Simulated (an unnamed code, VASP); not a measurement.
# Cross-check of Te2Mo between VASP and the unnamed code, part 2 of 2

One calculation is typed for both programs; each brings its own data sets. How far apart do they land? The cell is taken from a series of runs on this material, whose earlier steps may have relaxed, scaled, displaced or heated it; both programs get it as it stands.

VASP 6.6.1 and the unnamed code.

So far: Starting point; VASP: zone-centre phonons, PBEsol.

## Step 3: unnamed code: zone-centre phonons, PBEsol

Level of this step: the unnamed code beside VASP: Kohn-Sham DFT, plane waves, PBEsol (unnamed code).

The unnamed code runs on its PAW soft_1 files.

The same cell, functional, mesh and smearing now go to the unnamed code, which takes its cutoff from its data sets.

input.yaml

```yaml
crystal:
  lattice:
    - [3.4981948836, 0.0, 0.0]
    - [-1.7490974418, 3.0295256366, 0.0]
    - [0.0, 0.0, 30.424]
  atoms:
    - { symbol: Mo, position: [0.0, 0.0, 0.328687878] }
    - { symbol: Te, position: [0.3333333333, 0.6666666667, 0.3889337458] }
    - { symbol: Te, position: [0.6666666667, 0.3333333333, 0.2684420102] }
  periodic: [true, true, false]
kpoints:
  mp_grid: { grid: [15, 15, 1] }
hamiltonian:
  xc: pbesol
  pseudopotentials: { kind: paw, paw: { folder: soft_1 }, xc_functional: pbe }
scf:
  occupations: { method: methfessel_paxton, width: 0.2 }
output:
  eigenvalues: true
phonons:
  method: dfpt
```

Run with:

```
$ dft run input.yaml --threads 4 --pin off --max-ram 16384MiB --backend cpu --events-out ev --progress --plain --runs-dir out
```

Numbers of over 12 decimals in the logs are rounded to 6 here.

Log:

```text
Warning: crystal.symmetry: narrowed to the stabiliser of the run's FFT grids — unitary ops 12 → 6. A phonons.method: dfpt run fills in the rows of the dynamical matrix that it does not solve by its symmetry operations, which is exact only for operations that map its FFT grids onto themselves: filled in by any other, the frequencies could depend on the order in which like atoms are typed, or, by more than the grids' own error, on where the crystal sits among the grids' points. Excluded: 6 operations. The run can therefore solve more perturbations, solve them on more k-points, or both, and cost more. [rest of the remark cut]
Engine: dft, aarch64-unknown-linux-gnu
Pseudopotentials: kind: paw
Pseudopotential: Mo, paw, valence charge 14, recommended cutoff 420 eV (normal), soft_1/Mo.paw
Pseudopotential: Te, paw, valence charge 16, recommended cutoff 420 eV (normal), soft_1/Te.paw
Functional definition: PBEsol
  exchange = pbesol_x
  correlation = pbesol_c
Crystal: 3 atoms, lattice volume = 322.430 Å³
Basis set: ecut = 420 eV, 6251 PW (Γ), exchange–correlation on 48×48×432 points (8 copies of the dense FFT grid, shifted against one another)
Bands: 28, of which v1, the nominal top of the filled ones, is band 23 counted from 1 (22 counted from 0)
Symmetry: 12 space group operations
k-points: 64 of 225 (irreducible under 2 space group operations, time reversal used)
Non-local potential: Mo, projectors of the file, l = 0: 3, l = 1: 2, l = 2: 2, l = 3: 1
Non-local potential: Te, projectors of the file, l = 0: 2, l = 1: 2, l = 2: 2, l = 3: 1
PAW form: soft (Blöchl's): semilocal exchange-correlation on the pseudo side does not see the compensation charge
PAW frozen core: Mo, regenerated for the run's functional, and the local potential with it (the file was generated under x = pbe(κ = 0.804, μ = 0.219515), c = pbe(β = 0.066725))
PAW frozen core: Te, regenerated for the run's functional, and the local potential with it (the file was generated under x = pbe(κ = 0.804, μ = 0.219515), c = pbe(β = 0.066725))
PAW one-centre angular grid: Mo, 590 points (default); XC on 64 Gauss nodes
PAW one-centre angular grid: Te, 590 points (default); XC on 64 Gauss nodes
Initial density: superposition of atomic densities (neutral atoms: chi_scale 0, normalization atom)
Initial wavefunctions: pseudopotential atomic-orbital guess
Functional: x = pbesol(κ = 0.804, μ = 0.123457), c = pbesol(β = 0.046)
SCF iter   1: F=—  HF=-18701.693053 eV  |F-HF|=—  |Δ(HF+E_count)|=         —  Δρ=2.41e-2  dr2=2.58e0  ethr=3.10e-3  ⟨swp⟩=15.2  Hψ=13837  notcnv=0
preconditioner: auto → LDOS  [metal: Δε(μ)=0.039 eV  Ē_g=7.644 eV  σ=0.200 eV  W_gap=0.16  n_scr=18 (ndim 8)  ℏωp=8.8 eV  f_vac=0.737  D(μ)=1.17/eV (n_scr^D=6)  β→1.0]
SCF iter   2: F=—  HF=-18701.387421 eV  |F-HF|=—  |Δ(HF+E_count)|=   3.06e-1  S|Δr|=    0.00e0  Δρ=1.96e-2  dr2=1.69e0  ethr=3.10e-3  ⟨swp⟩=4.2  Hψ=4998  notcnv=0
SCF iter   3: F=—  HF=-18700.971480 eV  |F-HF|=—  |Δ(HF+E_count)|=   4.16e-1  S|Δr|=    0.00e0  Δρ=3.63e-3  dr2=6.88e-2  ethr=3.10e-3  ⟨swp⟩=3.9  Hψ=4652  notcnv=0
SCF iter   4: F=—  HF=-18700.957783 eV  |F-HF|=—  |Δ(HF+E_count)|=   1.37e-2  S|Δr|=    0.00e0  Δρ=6.25e-4  dr2=1.85e-3  ethr=1.50e-4  ⟨swp⟩=2.9  Hψ=3433  notcnv=0  defer=1
SCF iter   5: F=—  HF=-18700.957317 eV  |F-HF|=—  |Δ(HF+E_count)|=   4.65e-4  S|Δr|=    0.00e0  Δρ=2.17e-4  dr2=3.54e-4  ethr=4.01e-6  ⟨swp⟩=4.0  Hψ=4655  notcnv=0  defer=1
SCF iter   6: F=—  HF=-18700.957307 eV  |F-HF|=—  |Δ(HF+E_count)|=   1.06e-5  S|Δr|=    0.00e0  Δρ=5.24e-5  dr2=6.62e-6  ethr=7.70e-7  ⟨swp⟩=3.3  Hψ=3535  notcnv=0  defer=1
SCF iter   7: F=—  HF=-18700.957316 eV  |F-HF|=—  |Δ(HF+E_count)|=   9.24e-6  S|Δr|=    0.00e0  Δρ=1.04e-5  dr2=3.51e-7  ethr=1.44e-8  ⟨swp⟩=4.0  Hψ=4354  notcnv=0  defer=1
SCF iter   8: F=—  HF=-18700.957405 eV  |F-HF|=—  |Δ(HF+E_count)|=   8.94e-5  S|Δr|=    0.00e0  Δρ=1.97e-6  dr2=1.40e-8  ethr=7.63e-10  ⟨swp⟩=4.0  Hψ=4279  notcnv=0  defer=1
SCF iter   9: F=—  HF=-18700.957405 eV  |F-HF|=—  |Δ(HF+E_count)|=   3.43e-8  S|Δr|=    0.00e0  Δρ=4.24e-7  dr2=1.80e-9  ethr=3.05e-11  ⟨swp⟩=3.8  Hψ=4211  notcnv=0  defer=1
SCF iter  10: F=—  HF=-18700.957405 eV  |F-HF|=—  |Δ(HF+E_count)|=   5.52e-9  S|Δr|=    0.00e0  Δρ=9.70e-8  dr2=5.03e-11  ethr=3.91e-12  ⟨swp⟩=4.1  Hψ=4079  notcnv=0  defer=1
SCF iter  11: F=-18700.957405 eV  HF=-18700.957405 eV  |F-HF|=1.46e-11  |Δ(HF+E_count)|=   1.80e-9  S|Δr|=    0.00e0  Δρ=2.02e-8  dr2=1.37e-12  ethr=1.00e-12  ⟨swp⟩=16.4  Hψ=14456  notcnv=0
SCF 1 converged in 11 iterations: F = -18700.957405 eV  dr2 = 1.37e-12
  greatest PAW one-centre occupation: 0.998 electrons in one spin orbital (limit 2), on the Mo atom at site 0 (counted from 0), in its partial waves of l = 0
DFPT response loops at Γ: preconditioner auto → none (partly filled bands, converged f_vac=0.743); β = 0.50; Broyden in place of MSR1
SCF converged after 11 iterations
Stability not checked: this state was not tested for a lower state beside it, because cold or Methfessel-Paxton smearing, or corrected tetrahedra, fill the levels in a way that the test cannot read (fill_not_monotonic; see scf.lower_state_search)
Free energy (F): -18700.957405 eV
Harris-Foulkes:  -18700.957405 eV  (|F-HF|=1.46e-11)
Internal energy: -18700.960164 eV  (E = F + TS)
E sigma→0 (E₀):  -18700.958095 eV
Entropy (-TS):   0.002758 eV (0.919 meV/atom)
Fermi energy:    -4.252108 eV
--- Per-component energies (eV) ---
  E_band       = -1363.992381
  E_kinetic    = 767.859285
  E_local      = -107793.424466  (includes V_loc(G=0)·N_el)
  E_nonlocal   = 288.987595
  E_hartree    = 53375.241842
  E_xc         = -417.880981
  E_vxc        = -422.544662  (∫ρ·V_xc dr)
  E_paw        = -12342.901043  (= ΣΔE_a)
  E_vpaw       = -955.353863  (= ΣTr[D̂ρ^β])
  E_aug_tail   = 0.000220  (compensation charges beyond the density's cutoff)
  E_ewald      = 47420.198461
  E_core_change = 0.958922  (= ΣΔE_core)
  E_smearing   = 0.002758  (= −TS)
  E_closure    = 0.000000  (closes the sum)
  Σ components = -18700.957405   (vs F -18700.957405, Δ=0.00e0)
--- Band table (eV; the first three rows and the last of 64) ---
  k-point 0: bands = [... 19 lower, -6.8451, -5.5680, -5.0939, -5.0939, -2.8889, -2.8889, -0.6535, -0.6433, ... 1 higher]
  k-point 1: bands = [... 19 lower, -6.5480, -5.5855, -5.2099, -5.1801, -3.1617, -2.8594, -1.1105 (-1.1105°), -0.7569, ... 1 higher]
  k-point 2: bands = [... 19 lower, -6.3964, -5.8388, -5.4057, -5.3650, -3.5935, -2.8425, -1.9230, -0.9879, ... 1 higher]
  k-point 63: bands = [... 19 lower, -7.8062, -7.5508, -6.7448, -4.5296, -4.1651, -3.2096, -2.9358, -1.1975, ... 1 higher]
  ° read free of the cell's end (the report's vacuum.weakly_bound_levels)
--- Phonons (Γ-DFPT): 6 representative perturbations + reference, on 64 of 225 k-points (Σ response iterations 28) ---
  ASR residual: 4.683e-5 → 0.000e0 eV/Å²; symmetrization residual: 5.546e-5 eV/Å²
  The last average, over the group as it would stand without the narrowing to the FFT grids, took up to 5.437e-6 eV/Å² of the zone centre's force constants
  ASR residual per site (eV/Å²): 4.68e-5 2.84e-5 3.91e-5
  Γ frequencies (cm⁻¹): 0.00 0.00 0.00 112.45 112.45 160.01 174.21 174.21 251.47
  non-analytic LO–TO correction: not included (Born effective charges unavailable; polar crystals: no LO–TO splitting at Γ)
```

Wall time 2.2 min (4 threads of Arm Neoverse V1, shared host); peak memory 2.1 GiB.

## Step 4: Comparison

Known differences besides the potentials themselves: the unnamed code cuts the interaction across the vacuum, VASP repeats the sheet with a dipole correction (LDIPOL); the data sets hold 46 valence electrons in the unnamed code (on its PAW soft_1 files) and 26 in VASP; the cutoff is 420 eV in the unnamed code and 500 eV in VASP; the unnamed code makes its cores anew for this functional, VASP keeps those of its PBE data sets. Total energies have different zeros and are not compared.

Both answers:

```
                              quantity  unnamed   VASP  difference
frequency 1 of the sorted lists (cm⁻¹)     0.0  -118.3      +118.3
```

That frequency is where the two lists differ most. Here are all the zone-centre modes by rising frequency (cm⁻¹; imaginary ones negative). Three are rigid translations and should lie at zero:

```
program                                                       modes
 unnamed    0.0, 0.0, 0.0, 112.5, 112.5, 160.0, 174.2, 174.2, 251.5
   VASP  -118.3, 0.0, 0.0, 112.5, 112.5, 160.6, 174.2, 174.2, 357.9
```

Not compared: the zone-centre modes one by one (VASP has an acoustic mode far from zero). Where the cell holds vacuum, a pressure given here is an average over it and none of the material.

## Step 5: Other set-ups

Further runs change the set-up of one program: the unnamed code's method, potentials or start, or VASP's data sets, cutoff or form of LDA. The table gives that difference for each run.

```
                                                           run  frequency 1 of the sorted lists (cm⁻¹)
                                                      as above                                     118
VASP with the data sets Mo and Te_sv_GW and a cutoff of 600 eV                                     360
```

## Step 6: Outcome

```yaml
difference_in_frequency_1_of_the_sorted_lists_zone_centre_phonons_pbesol: 118 cm⁻¹
```

In words: The difference in frequency 1 of the sorted lists is 118 cm⁻¹ (zone-centre phonons, PBEsol). The data sets hold unlike numbers of valence electrons (46 in the unnamed code and 26 in VASP), so part of the differences may come from the potentials. Zone-centre phonons, PBEsol, VASP with the data sets Mo and Te_sv_GW and a cutoff of 600 eV: the difference in frequency 1 of the sorted lists goes from 118 to 360 cm⁻¹. How closely two codes agree says nothing of how well the functional describes the real material.

## Rerun: the dipole correction in a response run

The main run discussed here is shown in an earlier part, not in this one.

The input of VASP's phonon run of Te2Mo at PBEsol with ENCUT = 500 combines linear response (IBRION = 8) with the dipole correction (LDIPOL). VASP doesn't warn of that, but in this version the combination can spoil the modes that move atoms along the normal. The modes show it: a free slab can be moved in any direction at no cost, so three of them must be zero, yet only two lie within 10 cm⁻¹ of zero.

The rerun leaves the dipole correction out. Changes to INCAR:

```diff
-LDIPOL = .TRUE.
-IDIPOL = 3
-DIPOL = 0.5 0.5 0.329
-LVHAR = .TRUE.
-KPAR = 2
+KPAR = 8
```

KPAR shares the k points among the ranks. The runs of the test:

| run | LDIPOL |
| --- | --- |
| first run | on |
| rerun | off |
| finite displacements | on |

The modes in cm⁻¹, with imaginary ones negative and each column sorted, so that a row need not be the same vibration throughout:

| no. | first run | rerun | finite displacements | unnamed code, unchanged |
| --- | --- | --- | --- | --- |
| 1 | -118.3 | -0.1 | 0.0 | 0.0 |
| 2 | 0.0 | 0.0 | 0.0 | 0.0 |
| 3 | 0.0 | 0.0 | 0.0 | 0.0 |
| 4 | 112.5 | 112.5 | 112.4 | 112.5 |
| 5 | 112.5 | 112.5 | 112.4 | 112.5 |
| 6 | 160.6 | 160.5 | 160.5 | 160.0 |
| 7 | 174.2 | 174.2 | 174.2 | 174.2 |
| 8 | 174.2 | 174.2 | 174.2 | 174.2 |
| 9 | 357.9 | 252.4 | 252.4 | 251.5 |

Finite displacements (IBRION = 6) are an independent check, and do work with the dipole correction. Row by row, the rerun and that check differ by at most 0.2 cm⁻¹. Differences are taken before rounding. The first run was on 2 MPI ranks of AMD EPYC 7R43 (Zen 3), shared host. The new runs used another build of VASP 6.6.1, on 8 MPI ranks of AMD EPYC (Zen 4) in a virtual machine, shared host.

The same test was made on these other runs of the study (modes are numbered from the lowest):

| run | quantity | first | rerun |
| --- | --- | --- | --- |
| PBEsol phonon run, Mo + Te_sv_GW | mode 1 (cm⁻¹) | -360.1 | -0.8 |
|  | mode 9 (cm⁻¹) | 589.1 | 250.8 |

The run with the data sets Mo and Te_sv_GW had the dipole correction on too, so the difference in frequency given for it above doesn't measure what the data sets change. Row by row, its rerun and the unnamed code differ by at most 1.1 cm⁻¹.

Row by row, the first run and the rerun differ most at no. 1 (-118.3 against -0.1 cm⁻¹) and no. 9 (357.9 against 252.4 cm⁻¹). Row by row, the rerun and the unnamed code differ by at most 0.9 cm⁻¹. These values supersede the first ones. Other numbers and conclusions that rest on the first run may be off too.

[Lines on the potential files, build, host, timing and source positions are cut from VASP's logs without a mark.]

[Logs are printed without paths, hosts, clocks, repeated set-up lines and the standing remarks that a program may print on its own settings, such as how far it seeks lower states.]

[Hosts, paths, dates, database ids (printed as entryN), source tags and the programs' standing remarks are cut or masked in the printed files.]

[VASP runs that did not converge can be left out without a line of their own.]
